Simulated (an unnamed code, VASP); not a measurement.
# Cross-check of NiTe2 between VASP and the unnamed code, part 2 of 2

Aim: how closely do two programs agree when they are given the same cell, functional and k mesh? The cell is taken from a series of runs on this material, whose earlier steps may have relaxed, scaled, displaced or heated it; both programs get it as it stands.

VASP 6.6.1 and the unnamed code.

So far: The structure; the unnamed code: zone-centre phonons, PBEsol.

## 3. VASP: zone-centre phonons, PBEsol

Level of this step: PBEsol, no spin polarisation; plane waves and PAW (Ni, Te) (VASP).

The same cell, functional, mesh and smearing now go to VASP, with its own data sets.

Lines of VASP's logs that name or quote its potential files are left out.

File INCAR:

```
SYSTEM = NiTe2
PREC = Accurate
ENCUT = 600
EDIFF = 1E-08
NELM = 120
ISMEAR = 1
SIGMA = 0.15
LREAL = .FALSE.
ALGO = Normal
GGA = PS
NBANDS = 17
LASPH = .TRUE.
LORBIT = 11
LWAVE = .FALSE.
LCHARG = .FALSE.
ISIF = 2
LDIPOL = .TRUE.
IDIPOL = 3
DIPOL = 0.5 0.5 0.323
LVHAR = .TRUE.
IBRION = 8
GGA_COMPAT = .FALSE.
NELMDL = -8
KPAR = 2
```

File POSCAR:

```
NiTe2
1.0
    3.6116013507      0.0000000000      0.0000000000
   -1.8058006753      3.1277385180      0.0000000000
    0.0000000000      0.0000000000     31.0000000000
Ni Te
1 2
Direct
    0.3333333333      0.6666666667      0.3225806452
    0.6666666667      0.3333333333      0.3702086904
    0.6666666667      0.3333333333      0.2749526000
```

File KPOINTS:

```
Automatic mesh
0
Gamma
15 15 1
0 0 0
```

The projector-augmented-wave data sets are Ni and Te (PBE family, release 64).

Started as:

```console
$ mpirun -np 2 vasp_std
```

Numbers of over 12 decimals in the logs are rounded to 6 here.

Output:

```text
[banner, memory and clock lines left out]
running    2 mpi-ranks, on    1 nodes
 distrk:  each k-point on    1 cores,    2 groups
 distr:  one band on    1 cores,    1 groups

 POSCAR found type information on POSCAR NiTe
 POSCAR found :  2 types and       3 ions
|                                                                             |
|               ----> ADVICE to this user running VASP <----                  |
|                                                                             |
|     You enforced a specific xc type in the INCAR file but a different       |
|     [... a line on the potential file left out ...]
|     I HOPE YOU KNOW WHAT YOU ARE DOING!                                     |
|                                                                             |

 LDA part: xc-table for (Slater+PW92), standard interpolation
 POSCAR, INCAR and KPOINTS ok, starting setup
 FFT: planning ... GRIDC
 FFT: planning ... GRID_SOFT
 FFT: planning ... GRID
 WAVECAR not read
 entering main loop
       N       E                     dE             d eps       ncg     rms          rms(c)
DAV:   1     0.145046371535E+03    0.14505E+03   -0.73290E+03   918   0.101E+03
DAV:   2    -0.352650246700E+00   -0.14540E+03   -0.13933E+03  1231   0.208E+02
DAV:   3    -0.138666513769E+02   -0.13514E+02   -0.13377E+02  1148   0.697E+01
DAV:   4    -0.143029334358E+02   -0.43628E+00   -0.43535E+00  1427   0.134E+01
DAV:   5    -0.143098767896E+02   -0.69434E-02   -0.69428E-02  1468   0.148E+00
DAV:   6    -0.143100495595E+02   -0.17277E-03   -0.17277E-03  1441   0.157E-01
DAV:   7    -0.143100561557E+02   -0.65963E-05   -0.65960E-05  1480   0.272E-02
DAV:   8    -0.143100564279E+02   -0.27216E-06   -0.27212E-06  1485   0.394E-03    0.144E+01
DAV:   9    -0.173323264611E+02   -0.30223E+01   -0.37829E+01   955   0.102E+02    0.191E+01
DAV:  10    -0.134442822139E+02    0.38880E+01   -0.76074E+00  1165   0.711E+01    0.530E+00
DAV:  11    -0.138182706298E+02   -0.37399E+00   -0.50312E+00  1232   0.347E+01    0.748E+00
DAV:  12    -0.133497549706E+02    0.46852E+00   -0.21953E+00  1065   0.254E+01    0.142E+00
DAV:  13    -0.133533223174E+02   -0.35673E-02   -0.85482E-02  1024   0.200E+00    0.130E+00
DAV:  14    -0.133438599797E+02    0.94623E-02   -0.24356E-02  1125   0.269E+00    0.603E-01
[...]
DAV:  25    -0.133430858258E+02   -0.49288E-05   -0.17744E-07   996   0.316E-03    0.452E-04
DAV:  26    -0.133430874634E+02   -0.16376E-05   -0.24782E-08   991   0.834E-04    0.227E-04
DAV:  27    -0.133430886030E+02   -0.11396E-05   -0.16119E-08   943   0.794E-04    0.268E-04
DAV:  28    -0.133430887992E+02   -0.19622E-06   -0.90635E-11   972   0.588E-04    0.133E-04
DAV:  29    -0.133430891496E+02   -0.35036E-06   -0.12465E-09   855   0.331E-04    0.623E-05
DAV:  30    -0.133430892232E+02   -0.73556E-07    0.15522E-09   901   0.173E-04    0.790E-05
DAV:  31    -0.133430892763E+02   -0.53179E-07    0.15028E-09   734   0.234E-04    0.154E-05
DAV:  32    -0.133430892854E+02   -0.90231E-08    0.19567E-09   886   0.454E-05
   1 F= -.13343089E+02 E0= -.13343112E+02  d E =0.695657E-04
 Linear response reoptimize wavefunctions to high precision
DAV:   1    -0.133430892924E+02   -0.70766E-08    0.19946E-09   734   0.344E-05
DAV:   2    -0.133430892924E+02    0.67303E-10    0.20104E-09   915   0.134E-05
DAV:   3    -0.133430892924E+02   -0.58208E-10    0.20170E-09   799   0.785E-06
 Linear response DOF=           4
 Linear response progress:
  Degree of freedom:   1/  4
       N       E                     dE             d eps       ncg     rms          rms(c)
RMM:   1    -0.193448445730E+00   -0.19345E+00   -0.12984E-01  6477   0.249E+00
RMM:   2    -0.187503094938E+00    0.59454E-02   -0.43173E-03  5459   0.698E-01    0.178E-01
RMM:   3    -0.187637219429E+00   -0.13412E-03   -0.40618E-04  5793   0.144E-01    0.103E-01
RMM:   4    -0.188066519158E+00   -0.42930E-03   -0.14370E-04  6121   0.894E-02    0.123E-02
RMM:   5    -0.188123902535E+00   -0.57383E-04   -0.50852E-06  6158   0.196E-02    0.592E-03
RMM:   6    -0.188115916796E+00    0.79857E-05   -0.16555E-06  5352   0.151E-02    0.826E-03
RMM:   7    -0.188110979738E+00    0.49371E-05   -0.97954E-07  5216   0.126E-02    0.982E-04
RMM:   8    -0.188109636225E+00    0.13435E-05   -0.73432E-08  6523   0.169E-03    0.735E-04
RMM:   9    -0.188106918013E+00    0.27182E-05   -0.11796E-08  6273   0.727E-04    0.254E-04
RMM:  10    -0.188106295222E+00    0.62279E-06   -0.20426E-09  6852   0.219E-04    0.143E-04
RMM:  11    -0.188106067171E+00    0.22805E-06    0.25446E-09  6675   0.837E-05    0.232E-05
RMM:  12    -0.188106130255E+00   -0.63084E-07    0.87106E-09  7031   0.309E-05    0.153E-05
RMM:  13    -0.188106127776E+00    0.24783E-08    0.11788E-08  6544   0.124E-05    0.181E-06
 first order change of Fermi-energy   0.26327E-04
 force on displaced ion       1 direction 1 :  -7.305   0.001   0.000
 Linear response progress:
  Degree of freedom:   2/  4
       N       E                     dE             d eps       ncg     rms          rms(c)
RMM:   1    -0.233262156942E+00   -0.23326E+00   -0.50181E-02  2236   0.290E+00
RMM:   2    -0.213114821535E+00    0.20147E-01   -0.31089E-02  1524   0.105E+00    0.461E-01
RMM:   3    -0.205820115813E+00    0.72947E-02   -0.41391E-02  1604   0.772E-01    0.438E-01
[... 9 lines left out ...]
RMM:  13    -0.192824352408E+00   -0.49679E-05   -0.10066E-06  1600   0.184E-03    0.462E-04
RMM:  14    -0.192824124934E+00    0.22747E-06   -0.64541E-08  1671   0.511E-04    0.229E-04
RMM:  15    -0.192823224305E+00    0.90063E-06   -0.21971E-07  1726   0.653E-04    0.228E-04
RMM:  16    -0.192823387853E+00   -0.16355E-06    0.18865E-08  1721   0.272E-04    0.119E-04
RMM:  17    -0.192822873735E+00    0.51412E-06    0.72400E-08  1619   0.249E-04    0.247E-05
RMM:  18    -0.192822734333E+00    0.13940E-06   -0.33683E-08  1665   0.780E-05    0.259E-05
RMM:  19    -0.192822466852E+00    0.26748E-06   -0.28757E-08  1697   0.622E-05    0.628E-06
RMM:  20    -0.192822421838E+00    0.45014E-07   -0.70702E-09  1643   0.173E-05    0.470E-06
RMM:  21    -0.192822383762E+00    0.38076E-07   -0.19290E-10  1591   0.172E-05    0.154E-06
RMM:  22    -0.192822390427E+00   -0.66654E-08   -0.34734E-09  1479   0.545E-06    0.158E-06
 first order change of Fermi-energy   0.76752E-01
 force on displaced ion       1 direction 3 :   0.000  -0.000   5.610
 Linear response progress:
  Degree of freedom:   3/  4
       N       E                     dE             d eps       ncg     rms          rms(c)
RMM:   1    -0.390007924951E-01   -0.39001E-01    0.37591E-02  9392   0.115E+00
RMM:   2    -0.379496925901E-01    0.10511E-02   -0.27799E-03  5728   0.488E-01    0.734E-02
RMM:   3    -0.379920798091E-01   -0.42387E-04   -0.38530E-04  5907   0.121E-01    0.354E-02
RMM:   4    -0.379503319581E-01    0.41748E-04   -0.23780E-05  6252   0.332E-02    0.257E-02
RMM:   5    -0.379047045411E-01    0.45627E-04   -0.45091E-06  6589   0.161E-02    0.184E-03
RMM:   6    -0.378991433162E-01    0.55612E-05   -0.22009E-07  6791   0.441E-03    0.171E-03
RMM:   7    -0.378979485920E-01    0.11947E-05   -0.33814E-08  5745   0.339E-03    0.155E-03
RMM:   8    -0.378949097256E-01    0.30389E-05   -0.16001E-07  5609   0.191E-03    0.226E-04
RMM:   9    -0.378941065525E-01    0.80317E-06   -0.23490E-08  6877   0.587E-04    0.132E-04
RMM:  10    -0.378940278026E-01    0.78750E-07   -0.84121E-09  7084   0.174E-04    0.885E-05
RMM:  11    -0.378939336082E-01    0.94194E-07   -0.99352E-09  6844   0.681E-05    0.254E-05
RMM:  12    -0.378939219370E-01    0.11671E-07   -0.85311E-09  7051   0.264E-05    0.877E-06
RMM:  13    -0.378939192484E-01    0.26886E-08   -0.15569E-09  7037   0.112E-05    0.299E-06
 first order change of Fermi-energy   0.47470E-04
 force on displaced ion       2 direction 1 :  -3.884   0.000   0.000
 Linear response progress:
  Degree of freedom:   4/  4
       N       E                     dE             d eps       ncg     rms          rms(c)
RMM:   1    -0.794671926094E-01   -0.79467E-01    0.18807E-01  2447   0.156E+00
RMM:   2    -0.811509564628E-01   -0.16838E-02   -0.26247E-03  1560   0.625E-01    0.283E-01
RMM:   3    -0.806357677412E-01    0.51519E-03   -0.16012E-02  1588   0.689E-01    0.366E-01
RMM:   4    -0.754389152932E-01    0.51969E-02   -0.42273E-03  1350   0.625E-01    0.207E-01
RMM:   5    -0.750021284681E-01    0.43679E-03   -0.86098E-04  1242   0.356E-01    0.933E-02
RMM:   6    -0.750287977009E-01   -0.26669E-04   -0.25569E-04  1426   0.126E-01    0.348E-02
RMM:   7    -0.751338755362E-01   -0.10508E-03   -0.35968E-05  1602   0.311E-02    0.255E-02
RMM:   8    -0.752869036244E-01   -0.15303E-03   -0.88359E-06  1513   0.183E-02    0.130E-02
RMM:   9    -0.752589929437E-01    0.27911E-04   -0.16635E-06  1440   0.114E-02    0.276E-03
RMM:  10    -0.753128775289E-01   -0.53885E-04   -0.25185E-06  1586   0.570E-03    0.196E-03
RMM:  11    -0.753476055740E-01   -0.34728E-04   -0.78634E-07  1632   0.251E-03    0.119E-03
RMM:  12    -0.753648150434E-01   -0.17209E-04   -0.35991E-07  1641   0.145E-03    0.398E-04
RMM:  13    -0.753724719189E-01   -0.76569E-05   -0.21961E-07  1587   0.953E-04    0.316E-04
RMM:  14    -0.753788906669E-01   -0.64187E-05   -0.44142E-07  1604   0.113E-03    0.169E-04
RMM:  15    -0.753793939340E-01   -0.50327E-06   -0.43147E-08  1579   0.453E-04    0.958E-05
RMM:  16    -0.753785906401E-01    0.80329E-06   -0.34244E-08  1743   0.320E-04    0.585E-05
RMM:  17    -0.753778550311E-01    0.73561E-06   -0.13153E-08  1614   0.107E-04    0.206E-05
RMM:  18    -0.753767991495E-01    0.10559E-05   -0.47420E-08  1768   0.142E-04    0.183E-05
RMM:  19    -0.753764773811E-01    0.32177E-06    0.30430E-08  1639   0.370E-05    0.126E-05
RMM:  20    -0.753761134712E-01    0.36391E-06    0.45617E-08  1708   0.388E-05    0.527E-06
RMM:  21    -0.753760307749E-01    0.82696E-07    0.10540E-08  1640   0.132E-05    0.212E-06
RMM:  22    -0.753760333377E-01   -0.25628E-08   -0.63146E-09  1469   0.649E-06    0.110E-06
 first order change of Fermi-energy  -0.13398E+01
 force on displaced ion       2 direction 3 :   0.000   0.000 -11.201
 Linear response finished
```

OUTCAR, selected parts (step 3):

```text
ion  position               nearest neighbor table
   1  0.333  0.667  0.323-   2 2.55   3 2.55   2 2.55   3 2.55   2 2.55   3 2.55
   2  0.667  0.333  0.370-   1 2.55   1 2.55   1 2.55   3 2.95
   3  0.667  0.333  0.275-   1 2.55   1 2.55   1 2.55   2 2.95

  LATTYP: Found a hexagonal cell.
 ALAT       =     3.6116013507
 C/A-ratio  =     8.5834501070

 Subroutine GETGRP returns: Found 12 space group operations
 (whereof  6 operations were pure point group operations)

The static configuration has the point symmetry C_3v.
 The point group associated with its full space group is D_3h.

 Found     27 irreducible k-points:

   k-points           NKPTS =     27   k-points in BZ     NKDIM =     27   number of bands    NBANDS=     17

   dimension x,y,z NGX =    30 NGY =   30 NGZ =  250
   dimension x,y,z NGXF=    60 NGYF=   60 NGZF=  500

   ENCUT  =  600.0 eV  44.10 Ry    6.64 a.u.   7.21  7.21 61.91*2*pi/ulx,y,z

   NELECT =      22.0000    total number of electrons

 k-points in reciprocal lattice and weights: Automatic mesh
   0.00000000  0.00000000  0.00000000       0.004
   0.06666667  0.00000000  0.00000000       0.027
   0.13333333  0.00000000  0.00000000       0.027
   0.20000000 -0.00000000  0.00000000       0.027
   0.26666667  0.00000000  0.00000000       0.027
   0.33333333  0.00000000  0.00000000       0.027
   0.40000000  0.00000000  0.00000000       0.027
   0.46666667 -0.00000000  0.00000000       0.027
   0.06666667  0.06666667  0.00000000       0.027
[...]
0.33333333  0.26666667  0.00000000       0.053
   0.33333333  0.33333333  0.00000000       0.009

 dipolmoment           0.000000      0.000000      0.000000 electrons x Angstroem

 average (electrostatic) potential at core
       1 -93.1163       2 -96.5986       3 -96.5986

  Total        0.0278810      0.0278810      0.0432175      0.0000000      0.0000000     -0.0000000
  in kB        0.1275636      0.1275636      0.1977324      0.0000000      0.0000000     -0.0000000
  external PRESSURE =       0.1509532 kB  Pullay stress =       0.0000000 kB

  energy-cutoff  :      600.00
  volume of cell :      350.18
      direct lattice vectors                 reciprocal lattice vectors
     3.611601351  0.000000000  0.000000000     0.276885487  0.159859911  0.000000000
    -1.805800675  3.127738518  0.000000000     0.000000000  0.319719821  0.000000000
     0.000000000  0.000000000 31.000000000     0.000000000  0.000000000  0.032258065

 POSITION                                       TOTAL-FORCE (eV/Angst)
 -----------------------------------------------------------------------------------
     -0.00000      2.08516     10.00000        -0.000000      0.000000      0.000000
      1.80580      1.04258     11.47647         0.000000      0.000000      0.018390
      1.80580      1.04258      8.52353        -0.000000      0.000000     -0.018390
 -----------------------------------------------------------------------------------
    total drift:                                0.000000      0.000000     -0.000028

 Eigenvectors and eigenvalues of the dynamical matrix
 ----------------------------------------------------

   1 f  =    6.123193 THz    38.473155 2PiTHz  204.247727 cm-1    25.323479 meV
             X         Y         Z           dx          dy          dz
     -0.000000  2.085159 10.000000     0.829347    0.351494   -0.000000
      1.805801  1.042580 11.476469    -0.282765   -0.119841    0.000000
      1.805801  1.042580  8.523531    -0.282765   -0.119841    0.000000

   2 f  =    6.123193 THz    38.473155 2PiTHz  204.247727 cm-1    25.323479 meV
             X         Y         Z           dx          dy          dz
     -0.000000  2.085159 10.000000     0.351494   -0.829347   -0.000000
      1.805801  1.042580 11.476469    -0.119841    0.282765    0.000000
      1.805801  1.042580  8.523531    -0.119841    0.282765   -0.000000

   3 f  =    4.901070 THz    30.794330 2PiTHz  163.482093 cm-1    20.269187 meV
             X         Y         Z           dx          dy          dz
     -0.000000  2.085159 10.000000    -0.000000   -0.000000   -0.296176
      1.805801  1.042580 11.476469     0.000000    0.000000    0.675381
      1.805801  1.042580  8.523531    -0.000000   -0.000000    0.675381

   4 f  =    4.841969 THz    30.422990 2PiTHz  161.510707 cm-1    20.024767 meV
             X         Y         Z           dx          dy          dz
     -0.000000  2.085159 10.000000    -0.000000    0.000000   -0.000000
      1.805801  1.042580 11.476469     0.000000   -0.000000    0.707107
      1.805801  1.042580  8.523531    -0.000000    0.000000   -0.707107

   5 f  =    2.793933 THz    17.554796 2PiTHz   93.195557 cm-1    11.554771 meV
             X         Y         Z           dx          dy          dz
     -0.000000  2.085159 10.000000     0.000000    0.000000    0.000000
      1.805801  1.042580 11.476469     0.651051    0.275922   -0.000000
      1.805801  1.042580  8.523531    -0.651051   -0.275922   -0.000000

   6 f  =    2.793933 THz    17.554796 2PiTHz   93.195557 cm-1    11.554771 meV
             X         Y         Z           dx          dy          dz
     -0.000000  2.085159 10.000000     0.000000    0.000000   -0.000000
      1.805801  1.042580 11.476469     0.275922   -0.651051   -0.000000
      1.805801  1.042580  8.523531    -0.275922    0.651051    0.000000

   7 f/i=    0.013008 THz     0.081733 2PiTHz    0.433906 cm-1     0.053797 meV
             X         Y         Z           dx          dy          dz
     -0.000000  2.085159 10.000000     0.079105   -0.427057    0.000000
      1.805801  1.042580 11.476469     0.116007   -0.626278   -0.000000
      1.805801  1.042580  8.523531     0.116007   -0.626278   -0.000000

   8 f/i=    0.013008 THz     0.081733 2PiTHz    0.433906 cm-1     0.053797 meV
             X         Y         Z           dx          dy          dz
     -0.000000  2.085159 10.000000    -0.427057   -0.079105    0.000000
      1.805801  1.042580 11.476469    -0.626278   -0.116007   -0.000000
      1.805801  1.042580  8.523531    -0.626278   -0.116007   -0.000000

   9 f/i=    5.283694 THz    33.198431 2PiTHz  176.245073 cm-1    21.851594 meV
             X         Y         Z           dx          dy          dz
     -0.000000  2.085159 10.000000    -0.000000    0.000000   -0.955133
      1.805801  1.042580 11.476469    -0.000000    0.000000   -0.209428
      1.805801  1.042580  8.523531    -0.000000    0.000000   -0.209428

 ELASTIC MODULI CONTR FROM IONIC RELAXATION (kBar)
 Direction    XX          YY          ZZ          XY          YZ          ZX
 --------------------------------------------------------------------------------
 XX         -95.4268    -36.8631   -130.8660     -0.0000      0.0000      0.0000
 YY         -36.8631    -95.4268   -130.8660     -0.0000     -0.0000     -0.0000
 ZZ        -130.8660   -130.8660   -258.9146     -0.0000      0.0000     -0.0000
 XY          -0.0000     -0.0000     -0.0000    -29.2819      0.0000     -0.0000
 YZ           0.0000      0.0000      0.0000      0.0000    -76.8186     -0.0000
 ZX          -0.0000     -0.0000     -0.0000     -0.0000     -0.0000    -63.7885
 --------------------------------------------------------------------------------

 vacuum level on the upper side and lower side of the slab         2.402         2.402
```

This run has no spin polarisation, so a moment on Ni, if there is one, isn't seen. Energies printed during the response cycles are not total energies of the cell. The PAW data sets were made with PBE, which is usual practice but a small mismatch for other functionals.

## 4. Comparison

Known differences besides the potentials themselves: the unnamed code cuts the interaction across the vacuum, VASP repeats the sheet with a dipole correction (LDIPOL); the data sets hold 50 valence electrons in the unnamed code (on its default PAW (the set named soft_2) files) and 22 in VASP; the cutoff is 420 eV in the unnamed code and 600 eV in VASP; the unnamed code makes its cores anew for this functional, VASP keeps those of its PBE data sets. Total energies have different zeros and are not compared.

Compared:

```
                              quantity  unnamed   VASP  difference
frequency 1 of the sorted lists (cm⁻¹)     0.0  -176.2      +176.2
```

That frequency is where the two lists differ most. Here are all the zone-centre modes by rising frequency (cm⁻¹; imaginary ones negative). Three are rigid translations and should lie at zero:

```csv
program,modes
unnamed code,"0.0, 0.0, 0.0, 93.1, 93.1, 160.3, 187.2, 205.0, 205.0"
VASP,"-176.2, -0.4, -0.4, 93.2, 93.2, 161.5, 163.5, 204.2, 204.2"
```

Not compared: the zone-centre modes one by one (VASP has an acoustic mode far from zero). Where the cell holds vacuum, a pressure given here is an average over it and none of the material.

## 5. Summary of results

```json
{
  "difference in frequency 1 of the sorted lists (zone-centre phonons, PBEsol)": "176 cm⁻¹"
}
```

**Reading.** The difference in frequency 1 of the sorted lists is 176 cm⁻¹ (zone-centre phonons, PBEsol). The data sets hold unlike numbers of valence electrons (50 in the unnamed code and 22 in VASP), so part of the differences may come from the potentials. What causes the difference of the zone-centre phonons, PBEsol pair stays open here. How closely two codes agree says nothing of how well the functional describes the real material.

## Rerun: the dipole correction in a response run

The input of VASP's phonon run in step 3 combines linear response (IBRION = 8) with the dipole correction (LDIPOL). VASP doesn't warn of that, but in this version the combination can spoil the modes that move atoms along the normal. The modes show it: a free slab can be moved in any direction at no cost, so three of them must be zero, yet only two lie within 10 cm⁻¹ of zero.

The rerun leaves the dipole correction out. Changes to INCAR:

```diff
-LDIPOL = .TRUE.
-IDIPOL = 3
-DIPOL = 0.5 0.5 0.323
-LVHAR = .TRUE.
-KPAR = 2
+KPAR = 4
```

KPAR shares the k points among the ranks. The runs of the test:

| run | LDIPOL |
| --- | --- |
| first run | on |
| rerun | off |
| finite displacements | on |

The modes in cm⁻¹, with imaginary ones negative and each column sorted, so that a row need not be the same vibration throughout:

| no. | first run | rerun | finite displacements | unnamed code, unchanged |
| --- | --- | --- | --- | --- |
| 1 | -176.2 | -0.4 | -0.2 | 0.0 |
| 2 | -0.4 | -0.4 | -0.2 | 0.0 |
| 3 | -0.4 | -0.2 | -0.1 | 0.0 |
| 4 | 93.2 | 93.2 | 93.1 | 93.1 |
| 5 | 93.2 | 93.2 | 93.1 | 93.1 |
| 6 | 161.5 | 161.4 | 161.4 | 160.3 |
| 7 | 163.5 | 187.8 | 187.6 | 187.2 |
| 8 | 204.2 | 204.2 | 204.7 | 205.0 |
| 9 | 204.2 | 204.2 | 204.7 | 205.0 |

Finite displacements (IBRION = 6) are an independent check, and do work with the dipole correction. Row by row, the rerun and that check differ by at most 0.5 cm⁻¹. The first run was on 2 MPI ranks of AMD EPYC 9R45 (Zen 5), shared host. The new runs used another build of VASP 6.6.1, on 4 MPI ranks of AMD EPYC (Zen 4) in a virtual machine, shared host.

Row by row, the first run and the rerun differ most at no. 1 (-176.2 against -0.4 cm⁻¹) and no. 7 (163.5 against 187.8 cm⁻¹). Row by row, the rerun and the unnamed code differ by at most 1.2 cm⁻¹. These values supersede the first ones. Other numbers and conclusions above still rest on the first settings, and may be off too.

[Lines on the potential files, build, host, timing and source positions are cut from VASP's logs without a mark.]

[Logs are printed without paths, hosts, clocks, repeated set-up lines and the standing remarks that a program may print on its own settings, such as how far it seeks lower states.]

[Hosts, paths, dates, database ids (printed as entryN), source tags and the programs' standing remarks are cut or masked in the printed files.]

[VASP runs that did not converge can be left out without a line of their own.]
